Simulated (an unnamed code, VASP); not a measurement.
# W2N: VASP beside the unnamed code, part 2 of 2

One calculation is typed for both programs; each brings its own data sets. How far apart do they land? The cell is taken from a series of runs on this material, whose earlier steps may have relaxed, scaled, displaced or heated it; both programs get it as it stands.

VASP 6.6.1 and the unnamed code.

So far: The structure; VASP: zone-centre phonons, PBE.

## (3) the unnamed code: zone-centre phonons, PBE

Level of this step: the unnamed code beside VASP: Kohn-Sham DFT, plane waves, PBE (unnamed code).

The unnamed code runs on its PAW soft_1 files.

The same cell, functional, mesh and smearing now go to the unnamed code, which takes its cutoff from its data sets.

Input file input.yaml:

```yaml
crystal:
  lattice:
    - [2.7796736243, 0.0, 0.0]
    - [-1.3898368121, 2.3350499337, 0.0]
    - [0.0, 0.0, 29.6237063742]
  atoms:
    - { symbol: "N", position: [0.0, 0.0, 0.3375674831] }
    - { symbol: W, position: [0.3358515482, 0.6717030964, 0.387586596] }
    - { symbol: W, position: [0.6641484518, 0.3282969036, 0.2875483702] }
  periodic: [true, true, false]
kpoints:
  mp_grid: { grid: [18, 18, 1] }
hamiltonian:
  xc: pbe
  pseudopotentials: { kind: paw, paw: { folder: soft_1 } }
scf:
  occupations: { method: methfessel_paxton, width: 0.2 }
output:
  eigenvalues: true
phonons:
  method: dfpt
```

On the command line:

```
dft run input.yaml --threads 4 --pin off --max-ram 16384MiB --backend cpu --events-out ev --progress --plain --runs-dir out
```

Numbers of over 12 decimals in the logs are rounded to 6 here.

Output:

```text
Warning: crystal.symmetry: narrowed to the stabiliser of the run's FFT grids — unitary ops 4 → 2. A phonons.method: dfpt run fills in the rows of the dynamical matrix that it does not solve by its symmetry operations, which is exact only for operations that map its FFT grids onto themselves: filled in by any other, the frequencies could depend on the order in which like atoms are typed, or, by more than the grids' own error, on where the crystal sits among the grids' points. Excluded: 2 operations. The run can therefore solve more perturbations, solve them on more k-points, or both, and cost more. [rest of the remark cut]
Engine: dft, aarch64-unknown-linux-gnu
Pseudopotentials: kind: paw
Pseudopotential: N, paw, valence charge 5, recommended cutoff 420 eV (normal), soft_1/N.paw
Pseudopotential: W, paw, valence charge 14, recommended cutoff 420 eV (normal), soft_1/W.paw
Functional definition: PBE
  parameter kappa = 0.804
  parameter beta = 0.066725
  exchange = pbe_x(kappa = kappa, mu = beta*pi^2/3)
  correlation = pbe_c(beta = beta)
Crystal: 3 atoms, lattice volume = 192.278 Å³
Basis set: ecut = 420 eV, 3765 PW (Γ), exchange–correlation on 40×40×400 points (8 copies of the dense FFT grid, shifted against one another)
Bands: 21, of which v1, the nominal top of the filled ones, is band 17 counted from 1 (16 counted from 0)
Symmetry: 4 space group operations
k-points: 91 of 324 (irreducible under 2 space group operations, time reversal used)
Non-local potential: N, projectors of the file, l = 0: 2, l = 1: 2, l = 2: 1
Non-local potential: W, projectors of the file, l = 0: 3, l = 1: 2, l = 2: 2, l = 3: 1
PAW form: soft (Blöchl's): semilocal exchange-correlation on the pseudo side does not see the compensation charge
PAW one-centre angular grid: N, 110 points (default); XC on 64 Gauss nodes
PAW one-centre angular grid: W, 590 points (default); XC on 64 Gauss nodes
Initial density: superposition of atomic densities (neutral atoms: chi_scale 0, normalization atom)
Initial wavefunctions: pseudopotential atomic-orbital guess
Functional: x = pbe(κ = 0.804, μ = 0.219515), c = pbe(β = 0.066725)
SCF iter   1: F=—  HF=-21154.746026 eV  |F-HF|=—  |Δ(HF+E_count)|=         —  Δρ=5.54e-2  dr2=7.87e0  ethr=3.10e-3  ⟨swp⟩=12.0  Hψ=16069  notcnv=0
preconditioner: auto → LDOS  [metal: Δε(μ)=0.002 eV  Ē_g=8.310 eV  σ=0.200 eV  W_gap=0.01  n_scr=18 (ndim 8)  ℏωp=11.0 eV  f_vac=0.736  D(μ)=2.42/eV (n_scr^D=14)  β→1.0]
SCF iter   2: F=—  HF=-21153.168582 eV  |F-HF|=—  |Δ(HF+E_count)|=    1.58e0  S|Δr|=    0.00e0  Δρ=2.38e-2  dr2=8.29e-1  ethr=3.10e-3  ⟨swp⟩=4.1  Hψ=6255  notcnv=0  defer=23
SCF iter   3: F=—  HF=-21152.915117 eV  |F-HF|=—  |Δ(HF+E_count)|=   2.53e-1  S|Δr|=    0.00e0  Δρ=4.41e-3  dr2=4.52e-2  ethr=2.51e-3  ⟨swp⟩=3.4  Hψ=5194  notcnv=0  defer=1
SCF iter   4: F=—  HF=-21152.914198 eV  |F-HF|=—  |Δ(HF+E_count)|=   9.19e-4  S|Δr|=    0.00e0  Δρ=1.53e-3  dr2=8.47e-3  ethr=1.37e-4  ⟨swp⟩=3.2  Hψ=4111  notcnv=0  defer=1
SCF iter   5: F=—  HF=-21152.912892 eV  |F-HF|=—  |Δ(HF+E_count)|=   1.31e-3  S|Δr|=    0.00e0  Δρ=4.73e-4  dr2=4.19e-4  ethr=2.57e-5  ⟨swp⟩=4.0  Hψ=4401  notcnv=0  defer=1
SCF iter   6: F=—  HF=-21152.913036 eV  |F-HF|=—  |Δ(HF+E_count)|=   1.44e-4  S|Δr|=    0.00e0  Δρ=1.36e-4  dr2=7.58e-5  ethr=1.27e-6  ⟨swp⟩=3.9  Hψ=4690  notcnv=0  defer=1
SCF iter   7: F=—  HF=-21152.913055 eV  |F-HF|=—  |Δ(HF+E_count)|=   1.96e-5  S|Δr|=    0.00e0  Δρ=3.75e-5  dr2=5.20e-6  ethr=2.30e-7  ⟨swp⟩=3.9  Hψ=3882  notcnv=0  defer=1
SCF iter   8: F=—  HF=-21152.913056 eV  |F-HF|=—  |Δ(HF+E_count)|=   1.15e-6  S|Δr|=    0.00e0  Δρ=8.57e-6  dr2=1.97e-7  ethr=1.57e-8  ⟨swp⟩=3.9  Hψ=4664  notcnv=0  defer=1
SCF iter   9: F=—  HF=-21152.913009 eV  |F-HF|=—  |Δ(HF+E_count)|=   4.71e-5  S|Δr|=    0.00e0  Δρ=1.59e-6  dr2=9.71e-9  ethr=5.96e-10  ⟨swp⟩=4.1  Hψ=4342  notcnv=0  defer=1
SCF iter  10: F=—  HF=-21152.913009 eV  |F-HF|=—  |Δ(HF+E_count)|=   2.05e-8  S|Δr|=    0.00e0  Δρ=4.22e-7  dr2=2.25e-10  ethr=2.94e-11  ⟨swp⟩=4.0  Hψ=4502  notcnv=0  defer=1
SCF iter  11: F=—  HF=-21152.913009 eV  |F-HF|=—  |Δ(HF+E_count)|=   4.75e-9  S|Δr|=    0.00e0  Δρ=1.03e-7  dr2=1.00e-11  ethr=1.00e-12  ⟨swp⟩=4.1  Hψ=4836  notcnv=0  defer=1
SCF iter  12: F=-21152.913009 eV  HF=-21152.913009 eV  |F-HF|=3.64e-11  |Δ(HF+E_count)|=  6.55e-11  S|Δr|=    0.00e0  Δρ=1.51e-8  dr2=2.20e-13  ethr=1.00e-12  ⟨swp⟩=15.7  Hψ=16475  notcnv=0
SCF 1 converged in 12 iterations: F = -21152.913009 eV  dr2 = 2.20e-13
  greatest PAW one-centre occupation: 0.999 electrons in one spin orbital (limit 2), on the W atom at site 2 (counted from 0), in its partial waves of l = 0
DFPT response loops at Γ: preconditioner auto → none (partly filled bands, converged f_vac=0.740); β = 0.50; Broyden in place of MSR1
SCF converged after 12 iterations
Stability not checked: this state was not tested for a lower state beside it, because cold or Methfessel-Paxton smearing, or corrected tetrahedra, fill the levels in a way that the test cannot read (fill_not_monotonic; see scf.lower_state_search)
Free energy (F): -21152.913009 eV
Harris-Foulkes:  -21152.913009 eV  (|F-HF|=3.64e-11)
Internal energy: -21152.915682 eV  (E = F + TS)
E sigma→0 (E₀):  -21152.913677 eV
Entropy (-TS):   0.002672 eV (0.891 meV/atom)
Fermi energy:    -5.347152 eV
--- Per-component energies (eV) ---
  E_band       = -1032.004723
  E_kinetic    = 972.577409
  E_local      = -88477.691390  (includes V_loc(G=0)·N_el)
  E_nonlocal   = -14.977124
  E_hartree    = 43684.160739
  E_xc         = -592.810192
  E_vxc        = -535.375546  (∫ρ·V_xc dr)
  E_paw        = -17283.668308  (= ΣΔE_a)
  E_vpaw       = -344.860695  (= ΣTr[D̂ρ^β])
  E_aug_tail   = 0.001142  (compensation charges beyond the density's cutoff)
  E_ewald      = 40559.492041
  E_smearing   = 0.002672  (= −TS)
  E_closure    = -0.000000  (closes the sum)
  Σ components = -21152.913009   (vs F -21152.913009, Δ=0.00e0)
--- Band table (eV; the first three rows and the last of 91) ---
  k-point 0: bands = [... 13 lower, -6.7971, -6.7234, -6.6878, -6.5773, -5.9364, -4.9289, -4.3327, -3.4407]
  k-point 1: bands = [... 13 lower, -7.0661, -6.6324, -6.5893, -6.5530, -5.8910, -4.9413, -4.4953, -3.3883]
  k-point 2: bands = [... 13 lower, -7.5877, -6.7088, -6.4343, -6.1533, -5.8722, -4.9015, -4.7881, -3.3006]
  k-point 90: bands = [... 13 lower, -7.3055, -7.1065, -6.7272, -5.2639, -4.1109, -3.5841, -2.2855, -1.8975]
--- Phonons (Γ-DFPT): 9 representative perturbations + reference, on 91 of 324 k-points (Σ response iterations 48) ---
  ASR residual: 3.898e-5 → 0.000e0 eV/Å²; symmetrization residual: 6.249e-6 eV/Å²
  The last average, over the group as it would stand without the narrowing to the FFT grids, took up to 1.661e-6 eV/Å² of the zone centre's force constants
  ASR residual per site (eV/Å²): 2.23e-5 3.90e-5 3.71e-5
  Γ frequencies (cm⁻¹): 0.00 0.00 0.00 84.12 90.56 158.73 320.04 342.68 557.57
  non-analytic LO–TO correction: not included (Born effective charges unavailable; polar crystals: no LO–TO splitting at Γ)
```

The job ended after 2 min (4 threads of Arm Neoverse V1, shared host; peak memory 1.3 GiB).

## (4) Differences

Known differences besides the potentials themselves: the unnamed code cuts the interaction across the vacuum, VASP repeats the sheet with a dipole correction (LDIPOL); the data sets hold 33 valence electrons in the unnamed code (on its PAW soft_1 files) and 17 in VASP; the cutoff is 420 eV in the unnamed code and 600 eV in VASP. Total energies have different zeros and are not compared.

The two programs side by side:

```
                              quantity  unnamed  VASP  difference
frequency 1 of the sorted lists (cm⁻¹)     0.0  -43.1       +43.1
```

That frequency is where the two lists differ most. Here are all the zone-centre modes by rising frequency (cm⁻¹; imaginary ones negative). Three are rigid translations and should lie at zero:

```
program                                                      modes
 unnamed     0.0, 0.0, 0.0, 84.1, 90.6, 158.7, 320.0, 342.7, 557.6
   VASP  -43.1, -0.2, -0.1, 86.4, 92.7, 161.3, 333.3, 355.3, 520.1
```

Not compared: the zone-centre modes one by one (VASP has an acoustic mode far from zero). Where the cell holds vacuum, a pressure given here is an average over it and none of the material.

## (5) Outcome

```
difference in frequency 1 of the sorted lists (zone-centre phonons, PBE) : 43 cm⁻¹
```

What this shows: The difference in frequency 1 of the sorted lists is 43 cm⁻¹ (zone-centre phonons, PBE). The data sets hold unlike numbers of valence electrons (33 in the unnamed code and 17 in VASP), so part of the differences may come from the potentials. What causes the difference of the zone-centre phonons, PBE pair stays open here. Such differences can come from data sets, numerical settings and the points named under the comparisons, not from the functional's error against experiment.

## Going back: the dipole correction in a response run

The run discussed here is shown in an earlier part, not in this one.

The input of VASP's phonon run of W2N at PBE combines linear response (IBRION = 8) with the dipole correction (LDIPOL). VASP doesn't warn of that, but in this version the combination can spoil the modes that move atoms along the normal. The modes show it: a free slab can be moved in any direction at no cost, so three of them must be zero, yet only two lie within 10 cm⁻¹ of zero.

The rerun leaves the dipole correction out. Changes to INCAR:

```diff
-LDIPOL = .TRUE.
-IDIPOL = 3
-DIPOL = 0.5 0.5 0.338
-LVHAR = .TRUE.
-KPAR = 2
+KPAR = 8
```

KPAR shares the k points among the ranks. Before and after:

| run | LDIPOL |
| --- | --- |
| first run | on |
| rerun | off |
| finite displacements | on |

The modes in cm⁻¹, with imaginary ones negative and each column sorted, so that a row need not be the same vibration throughout:

| no. | first run | rerun | finite displacements | unnamed code, unchanged |
| --- | --- | --- | --- | --- |
| 1 | -43.1 | -0.2 | -0.1 | 0.0 |
| 2 | -0.2 | -0.1 | 0.0 | 0.0 |
| 3 | -0.1 | -0.1 | 0.0 | 0.0 |
| 4 | 86.4 | 86.4 | 86.3 | 84.1 |
| 5 | 92.7 | 92.7 | 92.7 | 90.6 |
| 6 | 161.3 | 161.2 | 161.2 | 158.7 |
| 7 | 333.3 | 333.3 | 333.1 | 320.0 |
| 8 | 355.3 | 355.4 | 355.4 | 342.7 |
| 9 | 520.1 | 574.1 | 574.5 | 557.6 |

Finite displacements (IBRION = 6) are an independent check, and do work with the dipole correction. Row by row, the rerun and that check differ by at most 0.5 cm⁻¹. Differences are taken before rounding. The first run was on 2 MPI ranks of AMD EPYC 9R14 (Zen 4), shared host. The new runs used another build of VASP 6.6.1, on 8 MPI ranks of AMD EPYC (Zen 3) in a virtual machine, shared host.

Row by row, the first run and the rerun differ most at no. 1 (-43.1 against -0.2 cm⁻¹) and no. 9 (520.1 against 574.1 cm⁻¹). Row by row, the rerun and the unnamed code differ most at no. 7 (333.3 against 320.0 cm⁻¹), no. 8 (355.4 against 342.7 cm⁻¹) and no. 9 (574.1 against 557.6 cm⁻¹). These values supersede the first ones. Other numbers and conclusions above still rest on the first settings, and may be off too.

[Lines on the potential files, build, host, timing and source positions are cut from VASP's logs without a mark.]

[Logs are printed without paths, hosts, clocks, repeated set-up lines and the standing remarks that a program may print on its own settings, such as how far it seeks lower states.]

[Hosts, paths, dates, database ids (printed as entryN), source tags and the programs' standing remarks are cut or masked in the printed files.]

[VASP runs that did not converge can be left out without a line of their own.]
